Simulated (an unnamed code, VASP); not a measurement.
**PtSe2: VASP beside the unnamed code**

Wanted: the spread between two codes on one cell, functional and k mesh. The cell is taken from a series of runs on this material, whose earlier steps may have relaxed, scaled, displaced or heated it; both programs get it as it stands.

Calculated with the unnamed code; plane waves, with VASP 6.6.1 beside it; PBE.

## Step 1: Starting point

The cell holds 3 atoms: 1 Pt and 2 Se. Cell: a = 3.636 Å, b = 3.690 Å, c = 30.460 Å, α = 90.0°, β = 90.0°, γ = 119.5°. Vacuum lies along c.

Coordinates:

```cif
data_structure
_symmetry_space_group_name_H-M 'P 1'
_symmetry_Int_Tables_number 1
_cell_length_a 3.6357
_cell_length_b 3.6903
_cell_length_c 30.4600
_cell_angle_alpha 90.000
_cell_angle_beta 90.000
_cell_angle_gamma 119.511
_cell_volume 355.65
loop_
_atom_site_label
_atom_site_type_symbol
_atom_site_fract_x
_atom_site_fract_y
_atom_site_fract_z
_atom_site_occupancy
Pt1 Pt 0.33722 0.67444 0.32830 1
Se2 Se 0.66472 0.32945 0.37594 1
Se3 Se 0.66472 0.32945 0.28066 1
```

## Step 2: unnamed code: zone-centre phonons, PBE

The unnamed code runs on its PAW soft_1 files.

Second derivatives magnify differences that forces hide, and they need a tight electronic threshold.

Input file input.yaml:

```yaml
crystal:
  lattice:
    - [3.6356522759, 0.0, 0.0]
    - [-1.817826138, 3.2115385749, 0.0]
    - [0.0, 0.0, 30.46]
  atoms:
    - { symbol: Pt, position: [0.3372204302, 0.6744408604, 0.3282994091] }
    - { symbol: Se, position: [0.6647231182, 0.3294462364, 0.3759409911] }
    - { symbol: Se, position: [0.6647231182, 0.3294462364, 0.280657827] }
  periodic: [true, true, false]
kpoints:
  mp_grid: { grid: [15, 15, 1] }
hamiltonian:
  xc: pbe
  pseudopotentials: { kind: paw, paw: { folder: soft_1 } }
scf:
  occupations: { method: methfessel_paxton, width: 0.2 }
output:
  eigenvalues: true
phonons:
  method: dfpt
```

Command:

```sh
$ dft run input.yaml --threads 4 --pin off --max-ram 16384MiB --backend cpu --events-out ev --progress --plain --runs-dir out
```

Numbers of over 12 decimals in the logs are rounded to 6 here.

Log:

```text
Warning: crystal.symmetry: narrowed to the stabiliser of the run's FFT grids — unitary ops 4 → 2. A phonons.method: dfpt run fills in the rows of the dynamical matrix that it does not solve by its symmetry operations, which is exact only for operations that map its FFT grids onto themselves: filled in by any other, the frequencies could depend on the order in which like atoms are typed, or, by more than the grids' own error, on where the crystal sits among the grids' points. Excluded: 2 operations. The run can therefore solve more perturbations, solve them on more k-points, or both, and cost more. [rest of the remark cut]
Engine: dft, aarch64-unknown-linux-gnu
Pseudopotentials: kind: paw
Pseudopotential: Pt, paw, valence charge 18, recommended cutoff 420 eV (normal), soft_1/Pt.paw
Pseudopotential: Se, paw, valence charge 16, recommended cutoff 420 eV (normal), soft_1/Se.paw
Functional definition: PBE
  parameter kappa = 0.804
  parameter beta = 0.066725
  exchange = pbe_x(kappa = kappa, mu = beta*pi^2/3)
  correlation = pbe_c(beta = beta)
Crystal: 3 atoms, lattice volume = 355.652 Å³
Basis set: ecut = 420 eV, 6937 PW (Γ), exchange–correlation on 50×50×432 points (8 copies of the dense FFT grid, shifted against one another)
Bands: 30, of which v1, the nominal top of the filled ones, is band 25 counted from 1 (24 counted from 0)
Symmetry: 4 space group operations
k-points: 64 of 225 (irreducible under 2 space group operations, time reversal used)
Non-local potential: Pt, projectors of the file, l = 0: 3, l = 1: 2, l = 2: 2, l = 3: 1
Non-local potential: Se, projectors of the file, l = 0: 2, l = 1: 2, l = 2: 3, l = 3: 1
PAW form: soft (Blöchl's): semilocal exchange-correlation on the pseudo side does not see the compensation charge
PAW one-centre angular grid: Pt, 590 points (default); XC on 64 Gauss nodes
PAW one-centre angular grid: Se, 590 points (default); XC on 64 Gauss nodes
Initial density: superposition of atomic densities (neutral atoms: chi_scale 0, normalization atom)
Initial wavefunctions: pseudopotential atomic-orbital guess
Functional: x = pbe(κ = 0.804, μ = 0.219515), c = pbe(β = 0.066725)
SCF iter   1: F=—  HF=-23463.235435 eV  |F-HF|=—  |Δ(HF+E_count)|=         —  Δρ=2.79e-2  dr2=3.01e0  ethr=3.10e-3  ⟨swp⟩=11.5  Hψ=10997  notcnv=0
preconditioner: auto → LDOS  [metal: Δε(μ)=0.023 eV  Ē_g=8.785 eV  σ=0.200 eV  W_gap=0.10  n_scr=24 (ndim 8)  ℏωp=9.2 eV  f_vac=0.781  D(μ)=2.46/eV (n_scr^D=10)  β→1.0]
SCF iter   2: F=—  HF=-23462.778820 eV  |F-HF|=—  |Δ(HF+E_count)|=   4.57e-1  S|Δr|=    0.00e0  Δρ=8.04e-3  dr2=2.49e-1  ethr=3.10e-3  ⟨swp⟩=3.0  Hψ=5035  notcnv=0
SCF iter   3: F=—  HF=-23462.720385 eV  |F-HF|=—  |Δ(HF+E_count)|=   5.84e-2  S|Δr|=    0.00e0  Δρ=3.55e-3  dr2=5.92e-2  ethr=4.98e-4  ⟨swp⟩=3.0  Hψ=4469  notcnv=0
SCF iter   4: F=—  HF=-23462.703512 eV  |F-HF|=—  |Δ(HF+E_count)|=   1.69e-2  S|Δr|=    0.00e0  Δρ=1.34e-3  dr2=7.45e-3  ethr=1.18e-4  ⟨swp⟩=4.0  Hψ=5234  notcnv=0
SCF iter   5: F=—  HF=-23462.702063 eV  |F-HF|=—  |Δ(HF+E_count)|=   1.45e-3  S|Δr|=    0.00e0  Δρ=2.27e-4  dr2=2.15e-4  ethr=1.49e-5  ⟨swp⟩=2.7  Hψ=3187  notcnv=0
SCF iter   6: F=—  HF=-23462.702078 eV  |F-HF|=—  |Δ(HF+E_count)|=   1.53e-5  S|Δr|=    0.00e0  Δρ=5.61e-5  dr2=1.64e-5  ethr=4.30e-7  ⟨swp⟩=3.0  Hψ=3685  notcnv=0
SCF iter   7: F=—  HF=-23462.702084 eV  |F-HF|=—  |Δ(HF+E_count)|=   6.35e-6  S|Δr|=    0.00e0  Δρ=6.68e-6  dr2=1.68e-7  ethr=3.28e-8  ⟨swp⟩=3.2  Hψ=3636  notcnv=0
SCF iter   8: F=—  HF=-23462.702179 eV  |F-HF|=—  |Δ(HF+E_count)|=   9.49e-5  S|Δr|=    0.00e0  Δρ=1.50e-6  dr2=1.09e-8  ethr=3.36e-10  ⟨swp⟩=4.0  Hψ=4779  notcnv=0
SCF iter   9: F=—  HF=-23462.702179 eV  |F-HF|=—  |Δ(HF+E_count)|=   2.44e-8  S|Δr|=    0.00e0  Δρ=4.17e-7  dr2=7.26e-10  ethr=2.18e-11  ⟨swp⟩=3.2  Hψ=4258  notcnv=0
SCF iter  10: F=—  HF=-23462.702179 eV  |F-HF|=—  |Δ(HF+E_count)|=   1.29e-8  S|Δr|=    0.00e0  Δρ=1.30e-7  dr2=8.31e-11  ethr=1.45e-12  ⟨swp⟩=3.3  Hψ=3738  notcnv=0
SCF iter  11: F=—  HF=-23462.702179 eV  |F-HF|=—  |Δ(HF+E_count)|=  5.82e-10  S|Δr|=    0.00e0  Δρ=5.32e-8  dr2=1.21e-11  ethr=1.00e-12  ⟨swp⟩=15.3  Hψ=14336  notcnv=0
SCF iter  12: F=-23462.702179 eV  HF=-23462.702179 eV  |F-HF|=1.60e-10  |Δ(HF+E_count)|=  1.27e-10  S|Δr|=    0.00e0  Δρ=1.12e-8  dr2=5.96e-13  ethr=1.00e-12  ⟨swp⟩=7.8  Hψ=9746  notcnv=0
SCF 1 converged in 12 iterations: F = -23462.702179 eV  dr2 = 5.96e-13
  greatest PAW one-centre occupation: 1.000 electrons in one spin orbital (limit 2), on the Pt atom at site 0 (counted from 0), in its partial waves of l = 0
DFPT response loops at Γ: preconditioner auto → none (partly filled bands, converged f_vac=0.783); β = 0.50; Broyden in place of MSR1
SCF converged after 12 iterations
Stability not checked: this state was not tested for a lower state beside it, because cold or Methfessel-Paxton smearing, or corrected tetrahedra, fill the levels in a way that the test cannot read (fill_not_monotonic; see scf.lower_state_search)
Free energy (F): -23462.702179 eV
Harris-Foulkes:  -23462.702179 eV  (|F-HF|=1.60e-10)
Internal energy: -23462.700117 eV  (E = F + TS)
E sigma→0 (E₀):  -23462.701664 eV
Entropy (-TS):   -0.002062 eV (-0.687 meV/atom)
Fermi energy:    -4.690799 eV
--- Per-component energies (eV) ---
  E_band       = -1842.836200
  E_kinetic    = 814.794923
  E_local      = -126836.605294  (includes V_loc(G=0)·N_el)
  E_nonlocal   = -502.827515
  E_hartree    = 62913.628203
  E_xc         = -400.355422
  E_vxc        = -449.206932  (∫ρ·V_xc dr)
  E_paw        = -13745.258396  (= ΣΔE_a)
  E_vpaw       = -696.248277  (= ΣTr[D̂ρ^β])
  E_aug_tail   = 0.000374  (compensation charges beyond the density's cutoff)
  E_ewald      = 54293.923010
  E_smearing   = -0.002062  (= −TS)
  E_closure    = -0.000000  (closes the sum)
  Σ components = -23462.702179   (vs F -23462.702179, Δ=0.00e0)
--- Band table (eV; the first three rows and the last of 64) ---
  k-point 0: bands = [... 21 lower, -7.1412, -6.0516, -4.2261, -4.1018, -4.0639, -3.8355, -2.2086, -0.4206, ... 1 higher]
  k-point 1: bands = [... 21 lower, -7.1977, -6.0016, -4.2982, -4.2862, -4.1799, -3.9392, -1.9072 (-1.9072°), -0.3589, ... 1 higher]
  k-point 2: bands = [... 21 lower, -7.3652, -5.9252, -4.7456, -4.6494, -4.2215, -4.0553, -1.2912 (-1.2912°), -0.1834, ... 1 higher]
  k-point 63: bands = [... 21 lower, -8.1118, -7.1419, -6.7972, -5.6289, -4.3218, -3.4701, -0.4492, 1.3932, ... 1 higher]
  ° read free of the cell's end (the report's vacuum.weakly_bound_levels)
--- Phonons (Γ-DFPT): 9 representative perturbations + reference, on 64 of 225 k-points (Σ response iterations 45) ---
  ASR residual: 3.684e-5 → 0.000e0 eV/Å²; symmetrization residual: 1.453e-5 eV/Å²
  The last average, over the group as it would stand without the narrowing to the FFT grids, took up to 1.206e-5 eV/Å² of the zone centre's force constants
  ASR residual per site (eV/Å²): 3.68e-5 1.56e-5 3.03e-5
  Γ frequencies (cm⁻¹): 0.00 0.00 0.00 99.57 99.81 101.76 105.12 127.20 190.69
  non-analytic LO–TO correction: not included (Born effective charges unavailable; polar crystals: no LO–TO splitting at Γ)
```

It took 4.5 min on 4 threads of Arm Neoverse V1, shared host; peak memory 2.3 GiB.

In the SCF lines HF is the Harris–Foulkes energy and dr2 the Hartree energy of the density residual, in eV; the loop may stop once dr2 is under the threshold and the program's other checks hold. Hψ counts applications of the Hamiltonian.

(Continued in part 2 of 2.)

[Lines on the potential files, build, host, timing and source positions are cut from VASP's logs without a mark.]

[Logs are printed without paths, hosts, clocks, repeated set-up lines and the standing remarks that a program may print on its own settings, such as how far it seeks lower states.]

[Hosts, paths, dates, database ids (printed as entryN), source tags and the programs' standing remarks are cut or masked in the printed files.]

[VASP runs that did not converge can be left out without a line of their own.]
